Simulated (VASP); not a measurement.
# CaAl4O (F-43m) in VASP: notebook, part 2 of 2

VASP 6.6.1. Earlier steps stand in the parts before.

## 4. Relaxation of cell and atoms, PBE

INCAR reads:

```
PREC     = Accurate       # precision mode
ENCUT    = 600            # plane-wave cutoff, eV
EDIFF    = 1E-6           # SCF threshold, eV
ISMEAR   = 0              # smearing method
SIGMA    = 0.1            # smearing width, eV
LREAL    = False          # projectors in reciprocal space
LASPH    = True           # aspherical terms in the spheres
NELM     = 100            # most SCF steps
ALGO     = Normal         # electronic algorithm
ISIF     = 3              # what is computed and relaxed
LWAVE    = False          # write WAVECAR
LCHARG   = False          # write CHGCAR
GGA      = PE             # functional
IBRION   = 2              # ionic algorithm
NSW      = 90             # ionic steps
EDIFFG   = -0.04          # ionic threshold
```

KPOINTS reads:

```
Automatic mesh
0
Gamma
  4 4 4
```

POSCAR reads:

```
CaAl4O
1.0
    0.0000000000      3.6744808100      3.6744808100
    3.6744808100      0.0000000000      3.6744808100
    3.6744808100      3.6744808100      0.0000000000
Ca Al O
1 4 1
Direct
    0.0000000000      0.0000000000      0.0000000000
    0.8706559800      0.3764480100      0.3764480100
    0.3764480100      0.3764480100      0.3764480100
    0.3764480100      0.8706559800      0.3764480100
    0.3764480100      0.3764480100      0.8706559800
    0.7500000000      0.7500000000      0.7500000000
```

Potentials or basis: VASP PAW PBE potentials, release 64 (Ca_sv, Al, O).

Command:

```bash
cat potpaw_PBE.64/Ca_sv/POTCAR potpaw_PBE.64/Al/POTCAR potpaw_PBE.64/O/POTCAR > POTCAR
mpirun -np 1 vasp_std > vasp.out
```

OUTCAR:

```text
PREC = Accurate
   ENCUT = 600
   EDIFF = 1E-6
   ISMEAR = 0
   LREAL = False
   LASPH = True
   NELM = 100
   ISIF = 3
   GGA = PE
   IBRION = 2
   NSW = 90
   EDIFFG = -0.04

 ion  position               nearest neighbor table
   1  0.000  0.000  0.000-   2 3.05   4 3.05   2 3.05   5 3.05   4 3.05   5 3.05   3 3.05   3 3.05
                             3 3.05   4 3.05   2 3.05   5 3.05
   2  0.871  0.376  0.376-   3 2.57   4 2.57   5 2.57   3 2.63   5 2.63   4 2.63   1 3.05   1 3.05
                             1 3.05
   3  0.376  0.376  0.376-   2 2.57   4 2.57   5 2.57   5 2.63   4 2.63   2 2.63   1 3.05   1 3.05
                             1 3.05
   4  0.376  0.871  0.376-   2 2.57   3 2.57   5 2.57   5 2.63   3 2.63   2 2.63   1 3.05   1 3.05
                             1 3.05
   5  0.376  0.376  0.871-   2 2.57   3 2.57   4 2.57   3 2.63   4 2.63   2 2.63   1 3.05   1 3.05
                             1 3.05
   6  0.750  0.750  0.750-

  LATTYP: Found a face centered cubic cell.
 ALAT       =     7.3489616200

[... 179 lines left out ...]
 fundamental gap:      0.0279772689
 Fermi energy:         6.0490535366

 k-point     1 :       0.0000    0.0000    0.0000
  band No.  band energies     occupation
      1     -34.1176      2.00000
      2     -15.2328      2.00000
      3     -15.2328      2.00000
      4     -15.2328      2.00000
      5     -10.3073      2.00000
      6      -3.2989      2.00000
[... 316 lines left out ...]
--------------------------------------- Ionic step        5  -------------------------------------------

 number of electron      27.9999999 magnetization

 Free energy of the ion-electron system (eV)
  ---------------------------------------------------
  ext. energy  EPLUGINS =         0.00000000
  ---------------------------------------------------
  free energy    TOTEN  =       -21.22477062 eV

  energy without entropy =      -21.18873244  energy(sigma->0) =      -21.20675153

 E-fermi :   4.8320     XC(G=0):  -9.4937

 val. band max:        4.6575272261   @ k =   0.0000   0.0000   0.0000
 cond. band min:       4.8362177631   @ k =   0.5000   0.0000   0.0000
 fundamental gap:      0.1786905370
 Fermi energy:         4.8319796316

 k-point     1 :       0.0000    0.0000    0.0000
  band No.  band energies     occupation
      1     -35.8389      2.00000
      2     -16.8946      2.00000
      3     -16.8946      2.00000
      4     -16.8946      2.00000
      5     -11.0946      2.00000
      6      -3.9517      2.00000
[... 190 lines left out ...]
  FREE ENERGIE OF THE ION-ELECTRON SYSTEM (eV)
  ---------------------------------------------------
  free  energy   TOTEN  =       -21.2247706171 eV

  energy  without entropy=      -21.1887324381  energy(sigma->0) =      -21.20675153

 reached required accuracy - stopping structural energy minimisation
```

It took 47 s on 1 thread of Intel Xeon 6975P-C (Granite Rapids), shared host; peak memory 0.26 GiB.

What came out:

```yaml
Free_energy: -21.2248 eV
Relaxed_volume: 19.16 Å³/atom
Relaxed_cell: a = 5.458 Å, b = 5.458 Å, c = 5.458 Å, α = 60.00°, β = 60.00°, γ = 60.00°
Space_group_after_relaxing_to_0.05_Å: F-43m (No. 216)
Energy_gained_by_relaxing: 90.2 meV/atom
Ionic_steps: 5
Pressure_after_relaxing: -0.1 GPa
Largest_force_after_relaxing: 0.018 eV/Å
```

Forces in eV/Å, atoms in the order of the input:
```
Ca   0.000  0.000  0.000
Al   0.011 -0.011 -0.011
Al   0.011  0.011  0.011
Al  -0.011  0.011 -0.011
Al  -0.011 -0.011  0.011
O    0.000  0.000  0.000
```

The path:
```csv
step,energy change (eV),largest force (eV/Å),pressure (GPa),volume (Å³)
1,0.0000,0.7440,11.86,99.22
2,-0.5233,0.1529,-1.48,117.87
3,-0.5406,0.0575,0.13,114.52
4,-0.5405,0.0676,-0.03,114.85
5,-0.5409,0.0184,-0.10,114.99
```

Final structure:
```xyz
6
Lattice="0.0000 3.8596 3.8596 3.8596 0.0000 3.8596 3.8596 3.8596 0.0000" Properties=species:S:1:pos:R:3 pbc="T T T"
Ca    0.0000    0.0000    0.0000
Al    2.8889    4.8303    4.8303
Al    2.8889    2.8889    2.8889
Al    4.8303    2.8889    4.8303
Al    4.8303    4.8303    2.8889
O     5.7894    5.7894    5.7894
```

Caveat: the k points lie up to 0.35 Å⁻¹ apart in the final cell; the volume moved by over 15 % at a fixed basis, so the end points are rough; the bands computed are all filled at some k points, so no gap is given.

## 5. Single point, PBE

This run uses another cell than the first one, of 19.17 Å³/atom, 1.159 times its volume.

INCAR reads:

```
PREC = Accurate
ENCUT = 520
EDIFF = 1E-7
ISMEAR = 0
SIGMA = 0.1
LREAL = False
LASPH = True
NELM = 60
ALGO = Normal
ISIF = 2
LWAVE = False
LCHARG = True
GGA = PE
LELF = True
LVHAR = True
NBANDS = 23
```

KPOINTS reads:

```
Automatic mesh
0
Gamma
  8 8 8
```

POSCAR reads:

```
CaAl4O
1.0
    0.0000000000      3.8596210370      3.8596210370
    3.8596210370      0.0000000000      3.8596210370
    3.8596210370      3.8596210370      0.0000000000
Ca Al O
1 4 1
Direct
    0.0000000000      0.0000000000      0.0000000000
    0.6257133194      0.6257133194      0.1228600419
    0.6257133194      0.1228600419      0.6257133194
    0.1228600419      0.6257133194      0.6257133194
    0.6257133194      0.6257133194      0.6257133194
    0.2500000000      0.2500000000      0.2500000000
```

Potentials or basis: VASP PAW PBE potentials, release 64 (Ca_sv, Al, O).

Command:

```bash
cat potpaw_PBE.64/Ca_sv/POTCAR potpaw_PBE.64/Al/POTCAR potpaw_PBE.64/O/POTCAR > POTCAR
mpirun -np 1 vasp_std > vasp.out
```

OUTCAR:

```text
PREC = Accurate
   ENCUT = 520
   EDIFF = 1E-7
   ISMEAR = 0
   LREAL = False
   LASPH = True
   NELM = 60
   ISIF = 2
   GGA = PE

 ion  position               nearest neighbor table
   1  0.000  0.000  0.000-   2 3.20   3 3.20   4 3.20   5 3.20   5 3.20   5 3.20   3 3.20   4 3.20
                             2 3.20   2 3.20   4 3.20   3 3.20
   2  0.626  0.626  0.123-   3 2.71   4 2.71   5 2.71   5 2.74   3 2.74   4 2.74   1 3.20   1 3.20
                             1 3.20
   3  0.626  0.123  0.626-   2 2.71   4 2.71   5 2.71   2 2.74   5 2.74   4 2.74   1 3.20   1 3.20
                             1 3.20
   4  0.123  0.626  0.626-   2 2.71   3 2.71   5 2.71   5 2.74   2 2.74   3 2.74   1 3.20   1 3.20
                             1 3.20
   5  0.626  0.626  0.626-   2 2.71   3 2.71   4 2.71   2 2.74   3 2.74   4 2.74   1 3.20   1 3.20
                             1 3.20
   6  0.250  0.250  0.250-

  LATTYP: Found a face centered cubic cell.
 ALAT       =     7.7192420740

  Lattice vectors:

 A1 = (   0.0000000000,   3.8596210370,   3.8596210370)
 A2 = (   3.8596210370,   0.0000000000,   3.8596210370)
 A3 = (   3.8596210370,   3.8596210370,   0.0000000000)

Analysis of symmetry for initial positions (statically):
=====================================================================
 Subroutine PRICEL returns:
 Original cell was already a primitive cell.

 Routine SETGRP: Setting up the symmetry group for a
 face centered cubic supercell.

 Subroutine GETGRP returns: Found 24 space group operations
 (whereof 24 operations were pure point group operations)
 out of a pool of 48 trial point group operations.

The static configuration has the point symmetry T_d .

Analysis of symmetry for dynamics (positions and initial velocities):
=====================================================================
 Subroutine PRICEL returns:
 Original cell was already a primitive cell.

 Routine SETGRP: Setting up the symmetry group for a
 face centered cubic supercell.

 Subroutine GETGRP returns: Found 24 space group operations
 (whereof 24 operations were pure point group operations)
 out of a pool of 48 trial point group operations.

The dynamic configuration has the point symmetry T_d .

 Subroutine INISYM returns: Found 24 space group operations
 (whereof 24 operations are pure point group operations),
 and found     1 'primitive' translations

----------------------------------------------------------------------------------------

                                     Primitive cell

  volume of cell :     114.9910

  direct lattice vectors                    reciprocal lattice vectors
     0.000000000  3.859621037  3.859621037    -0.129546397  0.129546397  0.129546397
     3.859621037  0.000000000  3.859621037     0.129546397 -0.129546397  0.129546397
     3.859621037  3.859621037  0.000000000     0.129546397  0.129546397 -0.129546397

  length of vectors
     5.458328416  5.458328416  5.458328416     0.224380942  0.224380942  0.224380942

  position of ions in fractional coordinates (direct lattice)
     0.000000000  0.000000000  0.000000000
     0.625713319  0.625713319  0.122860042
     0.625713319  0.122860042  0.625713319
     0.122860042  0.625713319  0.625713319
[... 41 lines left out ...]
  0.125000  0.000000  0.000000      8.000000
  0.250000  0.000000  0.000000      8.000000
  0.375000  0.000000  0.000000      8.000000
  0.500000  0.000000  0.000000      4.000000
  0.125000  0.125000  0.000000      6.000000
[... 16 lines left out ...]
  0.500000  0.250000  0.125000     48.000000
 -0.375000  0.250000  0.125000     24.000000
 [... further k-points ...]
   k-points           NKPTS =     29   k-points in BZ     NKDIM =     29   number of bands    NBANDS=     23
   number of dos      NEDOS =    301   number of ions     NIONS =      6
   total plane-waves  NPLWV =  74088
   dimension x,y,z NGX =    42 NGY =   42 NGZ =   42
   dimension x,y,z NGXF=    84 NGYF=   84 NGZF=   84
   ions per type =               1   4   1
   NGX,Y,Z   is equivalent  to a cutoff of  12.79, 12.79, 12.79 a.u.
   NGXF,Y,Z  is equivalent  to a cutoff of  25.58, 25.58, 25.58 a.u.
 SYSTEM =  unknown system
   PREC   = accura    normal or accurate (medium, high low for compatibility)
   ISTART =      0    job   : 0-new  1-cont  2-samecut
   ICHARG =      2    charge: 1-file 2-atom 10-const
   ISPIN  =      1    spin polarized calculation?
   LNONCOLLINEAR =      F non collinear calculations
   LSORBIT =      F    spin-orbit coupling
   LASPH  =      T    aspherical Exc in radial PAW
   ENCUT  =  520.0 eV  38.22 Ry    6.18 a.u.  10.15 10.15 10.15*2*pi/ulx,y,z
   NELM   =     60;   NELMIN=  2; NELMDL= -5     # of ELM steps
   EDIFF  = 0.1E-06   stopping-criterion for ELM
   LREAL  =      F    real-space projection
   EDIFFG = 0.1E-05   stopping-criterion for IOM
   NSW    =      0    number of steps for IOM
   IBRION =     -1    ionic relax: 0-MD 1-quasi-New 2-CG
   NFREE  =      0    steps in history (QN), initial steepest desc. (CG)
   ISIF   =      2    stress and relaxation
   ISYM   =      2    0-nonsym 1-usesym 2-fastsym
   POTIM  = 0.5000    time-step for ionic-motion
   TEBEG  =    0.0;   TEEND  =   0.0 temperature during run
   PSTRESS=    0.0 pullay stress
   NELECT =      28.0000    total number of electrons
   NUPDOWN=      -1.0000    fix difference up-down
   EMIN   =  10.00;   EMAX   =-10.00  energy-range for DOS
   EFERMI =   0.00;   METHOD = LEGACY
   ISMEAR =     0;   SIGMA  =   0.10  broadening in eV -4-tet -1-fermi 0-gaus
   EFERMI_NEDOS =   21; number of points for ismear=-14 and -15
   IALGO  =     38    algorithm
   IMIX   =      4    mixing-type and parameters
     AMIX     =   0.40;   BMIX     =  1.00
     AMIX_MAG =   1.60;   BMIX_MAG =  1.00
  volume/ion in A,a.u.               =      19.17       129.33
  Fermi-wavevector in a.u.,A,eV,Ry     =   1.022287  1.931842 14.219051  1.045071
  Thomas-Fermi vector in A             =   2.155958
   LORBIT       =      0    0 simple, 1 ext, 2 COOP (PROOUT), +10 PAW based schemes
   GGA     = PE    functional components
   LHFCALC =     F    Hartree Fock is set to
   AEXX    =    0.0000 exact exchange contribution
   IVDW    =     0    specifies the selected vdW correction
   LEPSILON=     F    determine dielectric tensor
   LRPA    =     F    only Hartree local field effects (RPA)
 non-spin polarized calculation
 Gauss-broadening in eV      SIGMA  =   0.10
  energy-cutoff  :      520.00
  volume of cell :      114.99
 maximum number of plane-waves:      3119
 NGX is ok and might be reduce to    42
   NGX = 21   NGY = 21   NGZ = 21

 number of electron      27.9999999 magnetization

 Free energy of the ion-electron system (eV)
  ---------------------------------------------------
  ext. energy  EPLUGINS =         0.00000000
  ---------------------------------------------------
  free energy    TOTEN  =       -21.26117314 eV

  energy without entropy =      -21.23714595  energy(sigma->0) =      -21.24915955

 E-fermi :   4.7897     XC(G=0):  -9.4943

 val. band max:        4.7775727446   @ k =   0.1250   0.1250   0.0000
 cond. band min:       4.8062269560   @ k =   0.5000   0.1250   0.0000
 fundamental gap:      0.0286542114
 Fermi energy:         4.7896505280

 k-point     1 :       0.0000    0.0000    0.0000
  band No.  band energies     occupation
      1     -35.8853      2.00000
      2     -16.9393      2.00000
      3     -16.9393      2.00000
      4     -16.9393      2.00000
      5     -11.0800      2.00000
      6      -3.9461      2.00000
[... 613 lines left out ...]
     22       9.3812      0.00000
     23       9.6124      0.00000

 [... further k-points ...]

------------------------ aborting loop because EDIFF is reached ----------------------------------------

  FORCE on cell =-STRESS in cart. coord.  units (eV):
  Direction    XX          YY          ZZ          XY          YZ          ZX
  --------------------------------------------------------------------------------------
  -------------------------------------------------------------------------------------
  Total        0.0098511      0.0098511      0.0098511      0.0000000     -0.0000000     -0.0000000
  in kB        0.1372559      0.1372559      0.1372559      0.0000000     -0.0000000     -0.0000000
  external PRESSURE =       0.1372559 kB  Pullay stress =       0.0000000 kB

 VOLUME and BASIS-vectors are now :
 -----------------------------------------------------------------------------
  energy-cutoff  :      520.00
  volume of cell :      114.99
      direct lattice vectors                 reciprocal lattice vectors
     0.000000000  3.859621037  3.859621037    -0.129546397  0.129546397  0.129546397
     3.859621037  0.000000000  3.859621037     0.129546397 -0.129546397  0.129546397
     3.859621037  3.859621037  0.000000000     0.129546397  0.129546397 -0.129546397

 POSITION                                       TOTAL-FORCE (eV/Angst)
 -----------------------------------------------------------------------------------
      0.00000      0.00000      0.00000         0.000000      0.000000     -0.000000
      2.88921      2.88921      4.83003         0.003008      0.003008     -0.003008
      2.88921      4.83003      2.88921         0.003008     -0.003008      0.003008
      4.83003      2.88921      2.88921        -0.003008      0.003008      0.003008
      4.83003      4.83003      4.83003        -0.003008     -0.003008     -0.003008
      1.92981      1.92981      1.92981         0.000000      0.000000     -0.000000
 -----------------------------------------------------------------------------------
    total drift:                               -0.000000     -0.000000      0.000000

  FREE ENERGIE OF THE ION-ELECTRON SYSTEM (eV)
  ---------------------------------------------------
  free  energy   TOTEN  =       -21.2611731433 eV

  energy  without entropy=      -21.2371459500  energy(sigma->0) =      -21.24915955
```

OSZICAR:

```text
N       E                     dE             d eps       ncg     rms          rms(c)
DAV:   1     0.138540917749E+03    0.13854E+03   -0.11770E+04  1334   0.106E+03
DAV:   2    -0.120454214590E+02   -0.15059E+03   -0.14385E+03  1585   0.232E+02
DAV:   3    -0.226150649394E+02   -0.10570E+02   -0.10322E+02  1815   0.536E+01
DAV:   4    -0.231732624221E+02   -0.55820E+00   -0.55692E+00  2149   0.109E+01
DAV:   5    -0.231795216874E+02   -0.62593E-02   -0.62560E-02  1799   0.117E+00    0.956E+00
DAV:   6    -0.254028497379E+02   -0.22233E+01   -0.51656E+01  1586   0.244E+01    0.209E+01
DAV:   7    -0.215331116755E+02    0.38697E+01   -0.32207E+01  1676   0.115E+01    0.393E+00
DAV:   8    -0.212805773417E+02    0.25253E+00   -0.13487E+00  1457   0.492E+00    0.124E+00
DAV:   9    -0.212709510329E+02    0.96263E-02   -0.35566E-01  1768   0.219E+00    0.104E+00
DAV:  10    -0.212659078649E+02    0.50432E-02   -0.16203E-01  1689   0.123E+00    0.589E-01
DAV:  11    -0.212616741592E+02    0.42337E-02   -0.51394E-02  1763   0.709E-01    0.249E-01
DAV:  12    -0.212613891352E+02    0.28502E-03   -0.19299E-03  1511   0.202E-01    0.152E-01
DAV:  13    -0.212611698956E+02    0.21924E-03   -0.15297E-03  1621   0.136E-01    0.669E-03
DAV:  14    -0.212611736105E+02   -0.37149E-05   -0.30390E-05  1628   0.306E-02    0.540E-03
DAV:  15    -0.212611732761E+02    0.33446E-06   -0.13415E-06  1947   0.465E-03    0.220E-03
DAV:  16    -0.212611732858E+02   -0.96784E-08   -0.12456E-06  1593   0.466E-03    0.367E-03
DAV:  17    -0.212611731338E+02    0.15197E-06   -0.58594E-07  1159   0.261E-03    0.751E-04
DAV:  18    -0.212611731433E+02   -0.95131E-08   -0.45180E-08   877   0.106E-03
   1 F= -.21261173E+02 E0= -.21249160E+02  d E =-.240272E-01
```

stdout:

```text
POSCAR found type information on POSCAR CaAlO
 POSCAR found :  3 types and       6 ions
 scaLAPACK will be used
 LDA part: xc-table for (Slater+PW92), standard interpolation
 POSCAR, INCAR and KPOINTS ok, starting setup
 FFT: planning ... GRIDC
 FFT: planning ... GRID_SOFT
 FFT: planning ... GRID
 WAVECAR not read
 entering main loop
```

Wall time 46 s (1 thread of Intel Xeon 6975P-C (Granite Rapids), shared host); peak memory 0.29 GiB.

Results:

```yaml
Free_energy: -21.2612 eV
Pressure: 0.0 GPa
Largest_force: 0.005 eV/Å
Band_gap_on_the_k_mesh: zero (band 14 reaches 5.13 eV, above the bottom of band 15 at 4.25 eV)
```

Forces on the atoms (eV/Å):
```
Ca   0.000  0.000  0.000
Al   0.003  0.003 -0.003
Al   0.003 -0.003  0.003
Al  -0.003  0.003  0.003
Al  -0.003 -0.003 -0.003
O    0.000  0.000  0.000
```

Levels at points of the mesh, in eV from the Fermi level:
```csv
k point,band 12,band 13,band 14,band 15,band 16,band 17
"(0.00, 0.00, 0.00)",-1.59,-1.59,-0.45,-0.45,-0.45,-0.14
"(0.50, 0.00, 0.00)",-2.12,-0.97,0.05,0.05,2.35,2.35
"(0.50, 0.50, 0.00)",-0.73,-0.73,-0.53,1.25,2.02,2.06
```

## 6. Overview

```csv
task,cell,k mesh,cutoff (eV),gap on the mesh (eV),pressure (GPa),largest force (eV/Å)
single point,"a = 5.197 Å, angles 60.0°, 6 atoms",4 × 4 × 4,520,none,11.9,0.74
single point,"a = 5.444 Å, angles 60.0°, 6 atoms",4 × 4 × 4,520,none,0.4,-
relaxation of cell and atoms,"relaxed from a = 5.197 Å, angles 60.0°, 6 atoms",4 × 4 × 4,600,-,-0.1,0.02
single point,"a = 5.458 Å, angles 60.0°, 6 atoms",8 × 8 × 8,520,none,0.0,0.01
```

Alike in all rows: level PBE; potentials or basis VASP PAW PBE potentials, release 64 (Ca_sv, Al, O); no spin polarisation; smearing gaussian 0.1 eV.

Caveats: some runs use coarse meshes; the volume moved by over 15 % at a fixed basis, so the end points are rough (some runs); the bands computed are all filled at some k points, so no gap is given (some runs).

Total energies depend on the potentials used, so only differences within one code and one set of settings carry meaning.

The «fundamental gap» in VASP's log is the distance between the sampled levels on either side of the Fermi energy, which even a metal has on a finite mesh.

A second look at the settings:

There is a warning in the output of one of the VASP runs behind these results (CaAl4O, PBE, 4×4×4 mesh):

```
Your highest band is occupied at some k-points! Unless you are
performing a calculation for an insulator or semiconductor, without
unoccupied bands, you have included TOO FEW BANDS!! Please increase
the parameter NBANDS in file INCAR to ensure that the highest band
is unoccupied at all k-points. It is always recommended to include
a few unoccupied bands to accelerate the convergence of
molecular-dynamics runs (even for insulators or semiconductors),
since the presence of unoccupied bands improves wavefunction
prediction and helps to suppress 'band-crossings'.
```

With 18 bands the highest one wasn't always empty. A run without an empty band can't tell whether further states should be occupied, and if they should, its results are off.

So the calculation was run again with this line in the INCAR, and nothing else changed:

```
NBANDS = 26
```

The warning no longer appears.

|  | first run | second run |
| --- | --- | --- |
| energy per atom, σ → 0 (eV) | -3.5345 | -3.5345 |
| relaxed volume per atom (Å³) | 19.16 | 19.17 |
| relaxed length of the first cell vector (Å) | 5.458 | 5.458 |

Here the values hardly move, which could only be known by checking.

Both runs used VASP 6.6.1, the later one in a build with local bug fixes. The second took 61 s on one core of an Intel Xeon 6975P-C, on a shared host.
